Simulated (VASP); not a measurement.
**Moments of CaMn2Bi2 at several levels of theory**

Aim: the magnetic moments of CaMn2Bi2 at several levels of theory. The starting structure is a computed structure from the Materials Project. The reference starts from ferromagnetic moments.

Main program and level: VASP 6.6.1; Kohn-Sham DFT with plane waves and PAW; PBEsol, LDA, PBE, r2SCAN, PBEsol + spin-orbit coupling and HSE06.

**1. The structure**

Symmetry: P-3m1, No. 164, trigonal system. The conventional cell has a = 4.626 Å, b = 4.626 Å, c = 7.729 Å, α = 90.00°, β = 90.00°, γ = 120.00°. Nearest to Bi lie 4 Mn at 2.86 to 2.87 Å and 3 Ca at 3.29 Å. Mn has 4 Bi at 2.86 to 2.87 Å nearest. Nearest to Ca lie 6 Bi at 3.29 Å. Farther neighbours are not listed.

Coordinates:

```cif
data_structure
_symmetry_space_group_name_H-M 'P 1'
_symmetry_Int_Tables_number 1
_cell_length_a 4.6264
_cell_length_b 4.6264
_cell_length_c 7.7288
_cell_angle_alpha 90.000
_cell_angle_beta 90.000
_cell_angle_gamma 120.000
_cell_volume 143.26
loop_
_atom_site_label
_atom_site_type_symbol
_atom_site_fract_x
_atom_site_fract_y
_atom_site_fract_z
_atom_site_occupancy
Bi1 Bi 0.33333 0.66667 0.75119 1
Bi2 Bi 0.66667 0.33333 0.24881 1
Mn3 Mn 0.33333 0.66667 0.37927 1
Mn4 Mn 0.66667 0.33333 0.62074 1
Ca5 Ca 0.00000 0.00000 0.00000 1
```

**2. Run with PBEsol**

PBEsol restores the gradient expansion of exchange and is tuned for the cells of solids.

Input file INCAR:

```
SYSTEM = CaMn2Bi2
PREC = Accurate
ENCUT = 400
EDIFF = 1E-06
NELM = 150
ISMEAR = 1
SIGMA = 0.1
LREAL = .FALSE.
ALGO = Normal
GGA = PS
NBANDS = 43
ISPIN = 2
MAGMOM = 0 0 4 4 0
LMAXMIX = 4
LORBIT = 11
LWAVE = .FALSE.
LCHARG = .FALSE.
KPAR = 4
```

Input file POSCAR:

```
CaMn2Bi2
1.0
    4.6263818529      0.0000000000      0.0000000000
   -2.3131909265      4.0065642123      0.0000000000
    0.0000000000      0.0000000000      7.7287920000
Bi Mn Ca
2 2 1
Direct
    0.3333333333      0.6666666667      0.7511910000
    0.6666666667      0.3333333333      0.2488090000
    0.3333333333      0.6666666667      0.3792650000
    0.6666666667      0.3333333333      0.6207350000
    0.0000000000      0.0000000000      0.0000000000
```

Input file KPOINTS:

```
Automatic mesh
0
Gamma
8 8 4
0 0 0
```

The projector-augmented-wave data sets are Bi_d, Mn_pv and Ca_sv (PBE family, release 64).

Launch:

```sh
> mpirun -np 4 vasp_std
```

Output:

```text
[banner, memory and clock lines left out]
running    4 mpi-ranks, on    1 nodes
 distrk:  each k-point on    1 cores,    4 groups
 distr:  one band on    1 cores,    1 groups

 POSCAR found type information on POSCAR BiMnCa
 POSCAR found :  3 types and       5 ions
|                                                                             |
|               ----> ADVICE to this user running VASP <----                  |
|                                                                             |
|     You enforced a specific xc type in the INCAR file but a different       |
|     [... a line on the potential file left out ...]
|     I HOPE YOU KNOW WHAT YOU ARE DOING!                                     |
|                                                                             |

 LDA part: xc-table for (Slater+PW92), standard interpolation
 POSCAR, INCAR and KPOINTS ok, starting setup
 FFT: planning ... GRIDC
 FFT: planning ... GRID_SOFT
 FFT: planning ... GRID
 WAVECAR not read
 entering main loop
       N       E                     dE             d eps       ncg     rms          rms(c)
DAV:   1     0.720763317892E+03    0.72076E+03   -0.31444E+04  6068   0.151E+03
DAV:   2     0.352444364427E+02   -0.68552E+03   -0.66758E+03  6048   0.474E+02
DAV:   3    -0.283160358276E+02   -0.63560E+02   -0.61782E+02  6999   0.161E+02
DAV:   4    -0.317041245409E+02   -0.33881E+01   -0.33458E+01  9098   0.354E+01
DAV:   5    -0.318988564569E+02   -0.19473E+00   -0.19400E+00  9780   0.658E+00    0.133E+01
DAV:   6    -0.333300389693E+02   -0.14312E+01   -0.51677E+01  7632   0.382E+01    0.267E+01
DAV:   7    -0.291927242043E+02    0.41373E+01   -0.18992E+01  7153   0.274E+01    0.812E+00
DAV:   8    -0.295001612870E+02   -0.30744E+00   -0.14193E+00  7330   0.505E+00    0.501E+00
DAV:   9    -0.293531453556E+02    0.14702E+00   -0.13241E+00  7336   0.919E+00    0.348E+00
DAV:  10    -0.294380897496E+02   -0.84944E-01   -0.22364E-01  7155   0.274E+00    0.203E+00
DAV:  11    -0.294504286947E+02   -0.12339E-01   -0.59961E-02  7613   0.172E+00    0.491E-01
DAV:  12    -0.294519555770E+02   -0.15269E-02   -0.88443E-03  8546   0.406E-01    0.216E-01
DAV:  13    -0.294520271617E+02   -0.71585E-04   -0.12964E-03  7170   0.206E-01    0.630E-02
DAV:  14    -0.294520705470E+02   -0.43385E-04   -0.23530E-04  8612   0.110E-01    0.351E-02
DAV:  15    -0.294520835258E+02   -0.12979E-04   -0.24487E-05  8667   0.303E-02    0.152E-02
DAV:  16    -0.294520853797E+02   -0.18539E-05   -0.55240E-06  6428   0.160E-02    0.486E-03
DAV:  17    -0.294520850340E+02    0.34574E-06   -0.88621E-07  3964   0.604E-03
   1 F= -.29452085E+02 E0= -.29452585E+02  d E =0.150013E-02  mag=     9.1993
```

Elapsed: 2.1 min, on 4 MPI ranks of Intel Xeon Platinum 8488C (Sapphire Rapids), shared host; peak memory 1.5 GiB; 7.6 min of CPU time.

The logs omit lines about the potential files and the build; timing stands in the text.

Parts of OUTCAR (step 2):

```text
ion  position               nearest neighbor table
   1  0.333  0.667  0.751-   4 2.86   4 2.86   4 2.86   3 2.87   5 3.29   5 3.29   5 3.29
   2  0.667  0.333  0.249-   3 2.86   3 2.86   3 2.86   4 2.87   5 3.29   5 3.29   5 3.29
   3  0.333  0.667  0.379-   2 2.86   2 2.86   2 2.86   1 2.87
   4  0.667  0.333  0.621-   1 2.86   1 2.86   1 2.86   2 2.87
   5  0.000  0.000  0.000-   1 3.29   2 3.29   2 3.29   1 3.29   2 3.29   1 3.29

  LATTYP: Found a hexagonal cell.
 ALAT       =     4.6263818529
 C/A-ratio  =     1.6705910246

 Subroutine GETGRP returns: Found 12 space group operations
 (whereof 12 operations were pure point group operations)

The static configuration has the point symmetry D_3d.

 Found     35 irreducible k-points:

   k-points           NKPTS =     35   k-points in BZ     NKDIM =     35   number of bands    NBANDS=     43

   dimension x,y,z NGX =    30 NGY =   30 NGZ =   50
   dimension x,y,z NGXF=    60 NGYF=   60 NGZF=  100

   ENCUT  =  400.0 eV  29.40 Ry    5.42 a.u.   7.54  7.54 12.60*2*pi/ulx,y,z

   NELECT =      66.0000    total number of electrons

 k-points in reciprocal lattice and weights: Automatic mesh
   0.00000000  0.00000000  0.00000000       0.004
   0.12500000 -0.00000000  0.00000000       0.023
   0.25000000 -0.00000000  0.00000000       0.023
   0.37500000  0.00000000  0.00000000       0.023
   0.50000000 -0.00000000  0.00000000       0.012
   0.12500000  0.12500000  0.00000000       0.023
   0.25000000  0.12500000  0.00000000       0.047
   0.37500000  0.12500000  0.00000000       0.047
   0.25000000  0.25000000  0.00000000       0.023
[...]
0.25000000  0.25000000  0.50000000       0.023
   0.37500000  0.25000000  0.50000000       0.023

 average (electrostatic) potential at core
       1-104.9811       2-104.9811       3 -69.8723       4 -69.8723       5 -45.1820

 E-fermi :   5.0533

 spin component 1
 k-point     1 :       0.0000    0.0000    0.0000
  band No.  band energies     occupation
    ...
     31       2.2773      1.00000
     32       2.3551      1.00000
     33       2.3551      1.00000
     34       4.7522      1.00009
     35       4.7522      1.00009
     36       5.6013     -0.00000
     37       5.7196     -0.00000
     38       6.2192     -0.00000
     39       6.2192     -0.00000
     40       6.6241     -0.00000
    ...

 k-point     2 :       0.1250   -0.0000    0.0000
  band No.  band energies     occupation
    ...
     32       2.3427      1.00000
     33       2.3684      1.00000
     34       3.9240      1.00000
     35       4.5964      1.00000
     36       4.6264      1.00000
     37       5.7691     -0.00000
     38       5.8207     -0.00000
     39       6.5561     -0.00000
     40       6.9190     -0.00000
     41       7.3894      0.00000
    ...

 k-point     3 :       0.2500   -0.0000    0.0000
  band No.  band energies     occupation
    ...
     33       2.3500      1.00000
     34       2.9856      1.00000
     35       3.6003      1.00000
     36       4.1956      1.00000
     37       4.9899      0.93431
     38       5.2853     -0.00249
     39       6.8321     -0.00000
     40       6.9440     -0.00000
     41       8.0150      0.00000
     42       8.0859      0.00000
    ...

 k-point     4 :       0.3750    0.0000    0.0000
  band No.  band energies     occupation
    ...
     34       2.6578      1.00000
     35       3.0150      1.00000
     36       3.7500      1.00000
     37       4.1344      1.00000
     38       4.9514      1.02691
     39       6.5372     -0.00000
     40       7.3157      0.00000
     41       8.0857      0.00000
     42       8.2745      0.00000
     43       8.4163      0.00000

 k-point     5 :       0.5000   -0.0000    0.0000
  band No.  band energies     occupation
    ...
     34       2.7305      1.00000
     35       2.9485      1.00000
     36       3.5390      1.00000
     37       3.6024      1.00000
     38       4.8429      1.00565
     39       6.4081     -0.00000
     40       7.5041      0.00000
     41       7.8256      0.00000
     42       8.4689      0.00000
     43       8.4843      0.00000

 k-point     6 :       0.1250    0.1250    0.0000
  band No.  band energies     occupation
    ...
     33       2.3685      1.00000
     34       3.2402      1.00000
     35       3.8024      1.00000
     36       4.2249      1.00000
     37       5.0293      0.69636
     38       5.5712     -0.00000
     39       6.7783     -0.00000
     40       7.4552      0.00000
     41       7.6607      0.00000
     42       7.9542      0.00000
    ...

  Total       -2.3616040     -2.3616040     -2.4044800      0.0000000      0.0000000      0.0000000
  in kB      -26.4114629    -26.4114629    -26.8909748      0.0000000      0.0000000      0.0000000
  external PRESSURE =     -26.5713002 kB  Pullay stress =       0.0000000 kB

  energy-cutoff  :      400.00
  volume of cell :      143.26
      direct lattice vectors                 reciprocal lattice vectors
     4.626381853  0.000000000  0.000000000     0.216151635  0.124795204  0.000000000
    -2.313190926  4.006564212  0.000000000     0.000000000  0.249590409  0.000000000
     0.000000000  0.000000000  7.728792000     0.000000000  0.000000000  0.129386326

 POSITION                                       TOTAL-FORCE (eV/Angst)
 -----------------------------------------------------------------------------------
     -0.00000      2.67104      5.80580         0.000000      0.000000     -0.154210
      2.31319      1.33552      1.92299        -0.000000     -0.000000      0.154210
     -0.00000      2.67104      2.93126         0.000000     -0.000000      0.024727
      2.31319      1.33552      4.79753        -0.000000      0.000000     -0.024727
      0.00000      0.00000      0.00000         0.000000      0.000000      0.000000
 -----------------------------------------------------------------------------------
    total drift:                               -0.000000      0.000000     -0.000000

  FREE ENERGIE OF THE ION-ELECTRON SYSTEM (eV)
  ---------------------------------------------------
  free  energy   TOTEN  =       -29.4520850340 eV

  energy  without entropy=      -29.4535851667  energy(sigma->0) =      -29.45258508

 total charge
# of ion       s       p       d       tot
------------------------------------------
    1        1.429   1.681   9.892  13.002
    2        1.429   1.681   9.892  13.002
    3        0.268   6.169   4.915  11.352
    4        0.268   6.169   4.915  11.352
    5        2.037   5.834   0.237   8.108
--------------------------------------------------
tot          5.431  21.533  29.853  56.817

 magnetization (x)
# of ion       s       p       d       tot
------------------------------------------
    1        0.008  -0.038   0.015  -0.015
    2        0.008  -0.038   0.015  -0.015
    3        0.048   0.045   4.027   4.120
    4        0.048   0.045   4.027   4.120
    5        0.005   0.001   0.042   0.049
--------------------------------------------------
tot          0.118   0.015   8.126   8.258

[... 6 further parts left out ...]
```

Experiment finds antiferromagnetic order in this phase (below 150 K, arxiv:1907.07203), so this ferromagnetic run describes another state. The run shows no gap at this level; if that holds and bands cross the Fermi level widely, this k-mesh is coarse for it. The PAW data sets were made with PBE, which is usual practice but a small mismatch for other functionals. At this level the cell is under a tension of 2.7 GPa, so at these settings it is away from equilibrium.

PBEsol: the moments inside the Mn spheres have a mean size of 4.12 μB, and the cell carries 9.20 μB, with no gap.

**3. Run with LDA**

LDA, the lowest rung, knows the local density alone.

INCAR: that of step 2 with these lines changed.

```diff
@@ -9,3 +9,3 @@
 ALGO = Normal
-GGA = PS
+GGA = CA
 NBANDS = 43
```

POSCAR is that of step 2.

KPOINTS is that of step 2.

The projector-augmented-wave data sets are Bi_d, Mn_pv and Ca_sv (LDA family, release 64).

Launch:

```sh
> mpirun -np 4 vasp_std
```

Output:

```text
[banner, memory and clock lines left out]
running    4 mpi-ranks, on    1 nodes
[...]
LDA part: xc-table for (Slater(with rela. corr.)+CA(PZ))
 , standard interpolation
 POSCAR, INCAR and KPOINTS ok, starting setup
[...]
entering main loop
       N       E                     dE             d eps       ncg     rms          rms(c)
DAV:   1     0.723291188815E+03    0.72329E+03   -0.31460E+04  6068   0.151E+03
DAV:   2     0.352441806949E+02   -0.68805E+03   -0.67009E+03  6051   0.474E+02
DAV:   3    -0.285470121110E+02   -0.63791E+02   -0.61875E+02  7018   0.162E+02
DAV:   4    -0.319494015459E+02   -0.34024E+01   -0.33568E+01  9037   0.357E+01
[...]
DAV:  14    -0.297704614971E+02   -0.11567E-04   -0.11212E-04  7871   0.966E-02    0.152E-02
DAV:  15    -0.297704662713E+02   -0.47742E-05   -0.12053E-05  9234   0.208E-02    0.940E-03
DAV:  16    -0.297704669143E+02   -0.64299E-06   -0.14977E-06  5561   0.113E-02
   1 F= -.29770467E+02 E0= -.29771056E+02  d E =0.176827E-02  mag=     8.6845
```

Wall time 2.1 min (4 MPI ranks); peak memory 1.3 GiB; 7.5 min of CPU time.

OUTCAR, selected parts (step 3):

```text
  Total       -4.8891621     -4.8891621     -4.8613931      0.0000000      0.0000000      0.0000000
  in kB      -54.6789061    -54.6789061    -54.3683463      0.0000000      0.0000000      0.0000000
  external PRESSURE =     -54.5753861 kB  Pullay stress =       0.0000000 kB

 POSITION                                       TOTAL-FORCE (eV/Angst)
 -----------------------------------------------------------------------------------
     -0.00000      2.67104      5.80580         0.000000      0.000000     -0.428014
      2.31319      1.33552      1.92299        -0.000000     -0.000000      0.428014
     -0.00000      2.67104      2.93126         0.000000      0.000000      0.138586
      2.31319      1.33552      4.79753        -0.000000     -0.000000     -0.138586
      0.00000      0.00000      0.00000         0.000000      0.000000      0.000000
 -----------------------------------------------------------------------------------
    total drift:                               -0.000000      0.000000      0.000000

  FREE ENERGIE OF THE ION-ELECTRON SYSTEM (eV)
  ---------------------------------------------------
  free  energy   TOTEN  =       -29.7704669143 eV

  energy  without entropy=      -29.7722351837  energy(sigma->0) =      -29.77105634

 magnetization (x)
# of ion       s       p       d       tot
------------------------------------------
    1        0.008  -0.045   0.014  -0.023
    2        0.008  -0.045   0.014  -0.023
    3        0.040   0.034   3.850   3.924
    4        0.040   0.034   3.850   3.924
    5        0.006  -0.000   0.038   0.043
--------------------------------------------------
tot          0.102  -0.022   7.767   7.846

[... 2 parts as in an earlier step ...]

[... 1 further part left out ...]
[key lines of the parts left out:]
E-fermi :   4.9000
```

LDA: the moments inside the Mn spheres have a mean size of 3.92 μB, and the cell carries 8.68 μB, with no gap.

**4. Run with PBE**

PBE, the usual starting point, adds the gradient of the density.

INCAR: that of step 3 with these lines changed.

```diff
@@ -9,3 +9,3 @@
 ALGO = Normal
-GGA = CA
+GGA = PE
 NBANDS = 43
```

POSCAR is that of step 3.

KPOINTS is that of step 3.

PAW data sets: Bi_d, Mn_pv and Ca_sv (PBE family, release 64).

Launch:

```sh
> mpirun -np 4 vasp_std
```

Output:

```text
[banner, memory and clock lines left out]
running    4 mpi-ranks, on    1 nodes
[...]
LDA part: xc-table for (Slater+PW92), standard interpolation
 POSCAR, INCAR and KPOINTS ok, starting setup
[...]
entering main loop
       N       E                     dE             d eps       ncg     rms          rms(c)
DAV:   1     0.722127200089E+03    0.72213E+03   -0.31535E+04  6076   0.151E+03
DAV:   2     0.375507972455E+02   -0.68458E+03   -0.66661E+03  6048   0.475E+02
DAV:   3    -0.260416105967E+02   -0.63592E+02   -0.61707E+02  6957   0.161E+02
DAV:   4    -0.294468497840E+02   -0.34052E+01   -0.33658E+01  9138   0.354E+01
[...]
DAV:  15    -0.275310565379E+02   -0.18771E-04   -0.44261E-05  8433   0.418E-02    0.135E-02
DAV:  16    -0.275310589244E+02   -0.23865E-05   -0.83068E-06  6569   0.186E-02    0.402E-03
DAV:  17    -0.275310586005E+02    0.32387E-06   -0.92051E-07  4657   0.598E-03
   1 F= -.27531059E+02 E0= -.27531423E+02  d E =0.109452E-02  mag=     9.1953
```

Run time: 2.1 min. Hardware: 4 MPI ranks; peak memory 1.5 GiB.

OUTCAR, selected parts (step 4):

```text
  Total       -0.3390467     -0.3390467     -0.3516499      0.0000000     -0.0000000      0.0000000
  in kB       -3.7917959     -3.7917959     -3.9327462      0.0000000     -0.0000000      0.0000000
  external PRESSURE =      -3.8387793 kB  Pullay stress =       0.0000000 kB

 POSITION                                       TOTAL-FORCE (eV/Angst)
 -----------------------------------------------------------------------------------
     -0.00000      2.67104      5.80580         0.000000     -0.000000     -0.017013
      2.31319      1.33552      1.92299        -0.000000      0.000000      0.017013
     -0.00000      2.67104      2.93126         0.000000     -0.000000      0.005655
      2.31319      1.33552      4.79753         0.000000      0.000000     -0.005655
      0.00000      0.00000      0.00000         0.000000      0.000000      0.000000
 -----------------------------------------------------------------------------------
    total drift:                               -0.000000      0.000000      0.000000

  FREE ENERGIE OF THE ION-ELECTRON SYSTEM (eV)
  ---------------------------------------------------
  free  energy   TOTEN  =       -27.5310586005 eV

  energy  without entropy=      -27.5321531189  energy(sigma->0) =      -27.53142344

 magnetization (x)
# of ion       s       p       d       tot
------------------------------------------
    1        0.009  -0.042   0.015  -0.018
    2        0.009  -0.042   0.015  -0.018
    3        0.050   0.045   4.029   4.124
    4        0.050   0.045   4.029   4.124
    5        0.005   0.001   0.044   0.051
--------------------------------------------------
tot          0.122   0.007   8.133   8.262

[... 2 parts as in an earlier step ...]

[... 1 further part left out ...]
[key lines of the parts left out:]
E-fermi :   5.2057
```

PBE: the moments inside the Mn spheres have a mean size of 4.12 μB, and the cell carries 9.20 μB, with no gap.

(Continued in part 2 of 2.)

[Lines on the potential files, build, host, timing and source positions are cut from VASP's logs without a mark.]

[Logs are printed without paths, hosts, clocks, repeated set-up lines and the standing remarks that a program may print on its own settings, such as how far it seeks lower states.]

[Hosts, paths, dates, database ids (printed as entryN), source tags and the programs' standing remarks are cut or masked in the printed files.]
